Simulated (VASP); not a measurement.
# GW on PbS (Galena), part 2 of 3

Wanted: how far GW moves the Kohn-Sham levels of PbS (Galena). The cell is of the rock-salt type, one of the forms listed for this formula, which need not be the common one. The start is a cell from a database of measured crystal structures.

VASP 6.6.1, plane waves and PAW; the level of theory is named at each step.

So far. Step 2 (Ground state): The cell has a gap of 0.125 eV on this mesh and a pressure of -4.9 GPa, which holds the misfit of the given cell and coordinates with this functional, and any error of cutoff, mesh and data sets. Step 3 (Empty bands, SOC yes, program vasp ncl): WAVECAR now holds 312 bands for 22 electrons. Its independent-particle dielectric tensor has xx, yy, zz = 14.7, 14.7, 14.7 on this mesh.

The database entry behind the starting cell differs from later determinations by our own check (about 0.1 % short), so it need not match the best structure at ambient conditions.

## (4) evGW0

This step: evGW0 on LDA, spin-orbit coupling; plane waves and PAW (Pb_d_GW, S_GW) (VASP 6.6.1).

The lowest NBANDSGW levels in G are updated for four passes while W stays fixed, so the result depends less on the starting levels.

Input file INCAR:

```
SYSTEM = PbS
PREC = Accurate
ENCUT = 300
ISMEAR = 0
SIGMA = 0.01
LREAL = .FALSE.
GGA = CA
LNONCOLLINEAR = .TRUE.
MAGMOM = 0 0 0 0 0 0
NBANDS = 312
GGA_COMPAT = .FALSE.
LASPH = .TRUE.
LSORBIT = .TRUE.
ALGO = EVGW0
NELMGW = 4
ENCUTGW = 120
NOMEGA = 48
PRECFOCK = Fast
NBANDSGW = 40
LWAVE = .FALSE.
LCHARG = .FALSE.
```

Input file POSCAR:

```
PbS
1.0
    0.0000000000      2.9657500000      2.9657500000
    2.9657500000      0.0000000000      2.9657500000
    2.9657500000      2.9657500000      0.0000000000
Pb S
1 1
Direct
    0.0000000000      0.0000000000      0.0000000000
    0.5000000000      0.5000000000      0.5000000000
```

Input file KPOINTS:

```
Automatic mesh
0
Gamma
4 4 4
0 0 0
```

Potentials, in the order of the species: Pb_d_GW and S_GW (LDA family, release 64).

Started as:

```
mpirun -np 8 vasp_ncl
```

The program printed:

```text
[banner, memory and clock lines left out]
running    8 mpi-ranks, on    1 nodes
[...]
|                                                                             |
|           W    W    AA    RRRRR   N    N  II  N    N   GGGG   !!!           |
|           W    W   A  A   R    R  NN   N  II  NN   N  G    G  !!!           |
|           W    W  A    A  R    R  N N  N  II  N N  N  G       !!!           |
|           W WW W  AAAAAA  RRRRR   N  N N  II  N  N N  G  GGG   !            |
|           WW  WW  A    A  R   R   N   NN  II  N   NN  G    G                |
|           W    W  A    A  R    R  N    N  II  N    N   GGGG   !!!           |
|                                                                             |
|     For optimal performance we recommend to set                             |
|       NCORE = 2 up to number-of-cores-per-socket                            |
|     NCORE specifies how many cores store one orbital (NPAR=cpu/NCORE).      |
|     This setting can greatly improve the performance of VASP for DFT.       |
|     The default, NCORE=1 might be grossly inefficient on modern             |
|     multi-core architectures or massively parallel machines. Do your [...]  |
|     Unfortunately you need to use the default for GW and RPA                |
|     calculations (for HF NCORE is supported but not extensively tested      |
|     yet).                                                                   |
|                                                                             |

|                                                                             |
|           W    W    AA    RRRRR   N    N  II  N    N   GGGG   !!!           |
|           W    W   A  A   R    R  NN   N  II  NN   N  G    G  !!!           |
|           W    W  A    A  R    R  N N  N  II  N N  N  G       !!!           |
|           W WW W  AAAAAA  RRRRR   N  N N  II  N  N N  G  GGG   !            |
|           WW  WW  A    A  R   R   N   NN  II  N   NN  G    G                |
|           W    W  A    A  R    R  N    N  II  N    N   GGGG   !!!           |
|                                                                             |
|     The default for ENCUTGWSOFT is different in this version of VASP.       |
|     please manually set ENCUTGWSOFT =120 in the INCAR file.                 |
|                                                                             |

 LDA part: xc-table for (Slater(with rela. corr.)+CA(PZ))
 , standard interpolation
 found WAVECAR, reading the header
 POSCAR, INCAR and KPOINTS ok, starting setup
[...]
reading WAVECAR
 the WAVECAR file was read successfully
 initial charge from wavefunction
 available memory per node:     45.06 GB, setting MAXMEM to     46137

 The Fermi energy was updated, please check that it is located mid-gap
[...]
performed       6135000 updates of chi_q(r,r)
 total number of BLAS operations       1171.30 Gflops
NQ=   5    0.5000    0.2500    0.0000,
|.........|.........|.........|.........|.........|.........|.........|.........
 performed       8449000 updates of chi_q(r,r)
 total number of BLAS operations       1610.37 Gflops
NQ=   6   -0.2500    0.2500    0.0000,
|.........|.........|.........|.........|.........|.........|.........|.........
 performed      10513000 updates of chi_q(r,r)
 total number of BLAS operations       2012.33 Gflops
NQ=   7    0.5000    0.5000    0.0000,
|.........|.........|.........|.........|.........|.........|.........|.........
 performed      11878000 updates of chi_q(r,r)
 total number of BLAS operations       2258.17 Gflops
NQ=   8   -0.2500    0.5000    0.2500,
|.........|.........|.........|.........|.........|.........|.........|.........
 performed      13643000 updates of chi_q(r,r)
 total number of BLAS operations       2601.82 Gflops
 resolving degeneracies of screened two electron integrals

 calculate QP shifts <psi_nk| G(iteration)W_0 |psi_nk>: iteration 1
 calculate exact exchange contribution
 allocating   6 responsefunctions rank=   176
 shmem allocating  48 responsefunctions rank=   176
 response function shared by NCSHMEM nodes    1
 Doing            6  frequencies on each core in blocks of           48
NQ=   1    0.0000    0.0000    0.0000,
 ERROR in DETERMINE_SLOT_INTER_WEIGHT: the frequency range is not sufficient
   269.019419739990        268.7612
 ERROR in DETERMINE_SLOT_INTER_WEIGHT: the frequency range is not sufficient
   269.019419739990        268.7612
 ERROR in DETERMINE_SLOT_INTER_WEIGHT: the frequency range is not sufficient
   270.474260508009        268.7612
 ERROR in DETERMINE_SLOT_INTER_WEIGHT: the frequency range is not sufficient
   269.019419739990        268.7612
|.........|.........|.........|......... ERROR in DETERMINE_SLOT_INTER_WEIGHT: the frequency range is not sufficient
   269.019419739990        268.7612
|                                                                             |
|     EEEEEEE  RRRRRR   RRRRRR   OOOOOOO  RRRRRR      ###     ###     ###     |
|     E        R     R  R     R  O     O  R     R     ###     ###     ###     |
|     E        R     R  R     R  O     O  R     R     ###     ###     ###     |
|     EEEEE    RRRRRR   RRRRRR   O     O  RRRRRR       #       #       #      |
|     E        R   R    R   R    O     O  R   R                               |
|     E        R    R   R    R   O     O  R    R      ###     ###     ###     |
|     EEEEEEE  R     R  R     R  OOOOOOO  R     R     ###     ###     ###     |
|                                                                             |
|     SCREENED_TWO_ELECTRON_CACHED involved bands -162.51 106.51 1 1 39 1     |
|     1                                                                       |
|                                                                             |
|       ---->  I REFUSE TO CONTINUE WITH THIS SICK JOB ... BYE!!! <----       |
|                                                                             |

 ERROR in DETERMINE_SLOT_INTER_WEIGHT: the frequency range is not sufficient
   270.474260508009        268.7612
 ERROR in DETERMINE_SLOT_INTER_WEIGHT: the frequency range is not sufficient
   269.019419739990        268.7612
 ERROR in DETERMINE_SLOT_INTER_WEIGHT: the frequency range is not sufficient
   269.019419739990        268.7612
1
1
1
1
1
1
1
1
[key lines of the parts left out:]
E-fermi :   3.4095
```

Run time: 4.7 min. Hardware: 8 MPI ranks of Intel Xeon 6975P-C (Granite Rapids), shared host.

The run ended with an error.

VASP's message: “ERROR in DETERMINE_SLOT_INTER_WEIGHT: the frequency range is not sufficient”. No number of this run is used.

## (5) Another starting point

This step: LDA; plane waves and PAW (Pb_d_GW, S_GW) (VASP 6.6.1).

To see what spin-orbit coupling does, the chain is made again without it, in the collinear program, without some tags that the first chain set (LASPH or GGA_COMPAT, as the inputs show), and with about half as many bands, since a spinor band holds one electron. A small SIGMA keeps every occupation at zero or full.

Input file INCAR:

```
SYSTEM = PbS
PREC = Accurate
ENCUT = 300
EDIFF = 1E-08
NELM = 100
ISMEAR = 0
SIGMA = 0.01
LREAL = .FALSE.
ALGO = Normal
GGA = CA
NBANDS = 17
LORBIT = 11
LWAVE = .TRUE.
LCHARG = .FALSE.
KPAR = 8
```

POSCAR is that of step 4.

KPOINTS is that of step 4.

Started as:

```
mpirun -np 8 vasp_std
```

The program printed:

```text
[banner, memory and clock lines left out]
running    8 mpi-ranks, on    1 nodes
 distrk:  each k-point on    1 cores,    8 groups
 distr:  one band on    1 cores,    1 groups

 POSCAR found type information on POSCAR PbS
 POSCAR found :  2 types and       2 ions
 [... a notice as in an earlier step ...]

 LDA part: xc-table for (Slater(with rela. corr.)+CA(PZ))
 , standard interpolation
 POSCAR, INCAR and KPOINTS ok, starting setup
 FFT: planning ... GRIDC
 FFT: planning ... GRID_SOFT
 FFT: planning ... GRID
 WAVECAR not read
 entering main loop
       N       E                     dE             d eps       ncg     rms          rms(c)
DAV:   1     0.132021403893E+03    0.13202E+03   -0.80322E+03   343   0.132E+03
DAV:   2    -0.448019835223E+01   -0.13650E+03   -0.13145E+03   373   0.394E+02
DAV:   3    -0.103326334385E+02   -0.58524E+01   -0.58326E+01   411   0.769E+01
DAV:   4    -0.104078945748E+02   -0.75261E-01   -0.75207E-01   383   0.736E+00
DAV:   5    -0.104153003043E+02   -0.74057E-02   -0.74052E-02   470   0.236E+00    0.266E+00
DAV:   6    -0.997356897402E+01    0.44173E+00   -0.19043E+00   422   0.106E+01    0.885E-01
DAV:   7    -0.996214776711E+01    0.11421E-01   -0.73743E-02   367   0.197E+00    0.501E-01
DAV:   8    -0.995809742358E+01    0.40503E-02   -0.87189E-03   352   0.167E+00    0.609E-02
DAV:   9    -0.995803692670E+01    0.60497E-04   -0.15077E-03   408   0.547E-01    0.310E-02
DAV:  10    -0.995803212757E+01    0.47991E-05   -0.10540E-04   360   0.857E-02    0.985E-03
DAV:  11    -0.995803271192E+01   -0.58436E-06   -0.11078E-05   408   0.548E-02    0.343E-03
DAV:  12    -0.995803247098E+01    0.24094E-06   -0.81526E-07   399   0.106E-02    0.803E-04
DAV:  13    -0.995803247875E+01   -0.77757E-08   -0.86015E-08   374   0.273E-03
   1 F= -.99580325E+01 E0= -.99580325E+01  d E =-.162931E-21
 writing wavefunctions
```

Run time: 2 s. Hardware: 8 MPI ranks; peak memory 1 GiB.

Parts of OUTCAR (step 5):

```text
The static configuration has the point symmetry O_h .

 Found      8 irreducible k-points:

   k-points           NKPTS =      8   k-points in BZ     NKDIM =      8   number of bands    NBANDS=     17

   NELECT =      22.0000    total number of electrons

 E-fermi :   3.6941

 k-point     1 :       0.0000    0.0000    0.0000
  band No.  band energies     occupation
    ...
      7     -10.0221      2.00000
      8      -2.5325      2.00000
      9       1.3878      2.00000
     10       1.3878      2.00000
     11       1.3878      2.00000
     12       8.6210      0.00000
     13       8.6210      0.00000
     14       8.6210      0.00000
     15      10.1810      0.00000
     16      10.1810      0.00000
    ...

 k-point     2 :       0.2500    0.0000    0.0000
  band No.  band energies     occupation
    ...
      7      -9.5057      2.00000
      8      -3.9612      2.00000
      9       1.5541      2.00000
     10       1.5541      2.00000
     11       2.3653      2.00000
     12       5.7800      0.00000
     13       6.6450      0.00000
     14       6.6450      0.00000
     15      10.2602      0.00000
     16      11.3981      0.00000
    ...

  Total       -1.0375853     -1.0375853     -1.0375853      0.0000000      0.0000000      0.0000000
  in kB      -31.8640371    -31.8640371    -31.8640371      0.0000000      0.0000000      0.0000000
  external PRESSURE =     -31.8640371 kB  Pullay stress =       0.0000000 kB

 POSITION                                       TOTAL-FORCE (eV/Angst)
 -----------------------------------------------------------------------------------
      0.00000      0.00000      0.00000        -0.000000      0.000000     -0.000000
      2.96575      2.96575      2.96575         0.000000     -0.000000      0.000000
 -----------------------------------------------------------------------------------
    total drift:                                0.000000     -0.000000     -0.000000

  FREE ENERGIE OF THE ION-ELECTRON SYSTEM (eV)
  ---------------------------------------------------
  free  energy   TOTEN  =        -9.9580324788 eV

  energy  without entropy=       -9.9580324788  energy(sigma->0) =       -9.95803248

 total charge
# of ion       s       p       d       f       tot
--------------------------------------------------
    1        3.501   0.516   9.856   0.017  13.891
    2        1.348   2.290   0.017   0.000   3.655
--------------------------------------------------
tot          4.849   2.806   9.874   0.017  17.546

[... 7 parts as in an earlier step ...]

[... 5 further parts left out ...]
```

This step gave:

* free energy (TOTEN): -9.958 eV
* Fermi energy: 3.694 eV
* pressure: -3.186 GPa
* gap on the k-mesh: 0.2048 eV
* least direct gap on the k-mesh: 0.2048 eV

The run ends at a pressure of -3.19 GPa.

## (6) Empty bands, SOC no, program vasp std

The empty bands are made again, for the run that follows.

Input file INCAR:

```
SYSTEM = PbS
PREC = Accurate
ENCUT = 300
ISMEAR = 0
SIGMA = 0.01
LREAL = .FALSE.
GGA = CA
NBANDS = 160
ALGO = Exact
NELM = 1
LWAVE = .TRUE.
LCHARG = .FALSE.
LOPTICS = .TRUE.
NEDOS = 1000
CSHIFT = 0.1
```

POSCAR is that of step 5.

KPOINTS is that of step 5.

Started as:

```
mpirun -np 8 vasp_std
```

The program printed:

```text
[banner, memory and clock lines left out]
running    8 mpi-ranks, on    1 nodes
[...]
[... a notice as in an earlier step ...]

 LDA part: xc-table for (Slater(with rela. corr.)+CA(PZ))
 , standard interpolation
 found WAVECAR, reading the header
  number of bands has changed, file:    17 present:   160
  trying to continue reading WAVECAR, but it might fail
 POSCAR, INCAR and KPOINTS ok, starting setup
[...]
reading WAVECAR
 random initialization beyond band           17
 the WAVECAR file was read successfully
 initial charge from wavefunction
 entering main loop
       N       E                     dE             d eps       ncg     rms          rms(c)
DIA:   1    -0.995803249356E+01   -0.99580E+01    0.00000E+00     0   0.000E+00
   1 F= -.99580325E+01 E0= -.99580325E+01  d E =-.672807E-29
 writing wavefunctions
 optical routines
 imaginary and real dielectric function
 recalculating local potential from charge density
 direction            1
 direction            2
 direction            3
```

Wall time 2.8 s (8 MPI ranks); peak memory 0.99 GiB; 15 s of CPU time.

From OUTCAR (step 6):

```text
  Total       -1.0383170     -1.0383170     -1.0383170     -0.0000000     -0.0000000      0.0000000
  in kB      -31.8865067    -31.8865067    -31.8865067     -0.0000000     -0.0000000      0.0000000
  external PRESSURE =     -31.8865067 kB  Pullay stress =       0.0000000 kB

 POSITION                                       TOTAL-FORCE (eV/Angst)
 -----------------------------------------------------------------------------------
      0.00000      0.00000      0.00000        -0.000000     -0.000000     -0.000000
      2.96575      2.96575      2.96575         0.000000      0.000000      0.000000
 -----------------------------------------------------------------------------------
    total drift:                                0.000000     -0.000000     -0.000000

  FREE ENERGIE OF THE ION-ELECTRON SYSTEM (eV)
  ---------------------------------------------------
  free  energy   TOTEN  =        -9.9580324936 eV

  energy  without entropy=       -9.9580324936  energy(sigma->0) =       -9.95803249

[... 1 part as in an earlier step ...]

[... 2 further parts left out ...]
[key lines of the parts left out:]
E-fermi :   3.6314
```

WAVECAR now holds 160 bands for 22 electrons.

(Continued in part 3 of 3.)

[Lines on the potential files, build, host, timing and source positions are cut from VASP's logs without a mark.]

[Logs are printed without paths, hosts, clocks, repeated set-up lines and the standing remarks that a program may print on its own settings, such as how far it seeks lower states.]

[Hosts, paths, dates, database ids (printed as entryN), source tags and the programs' standing remarks are cut or masked in the printed files.]

[Pressures printed for these runs are not shown converged in the cutoff: they can be off by several GPa and have the wrong sign.]

[In band tables of VASP the shares of atoms and orbitals are scaled to a sum of 1 inside the atoms' spheres.]
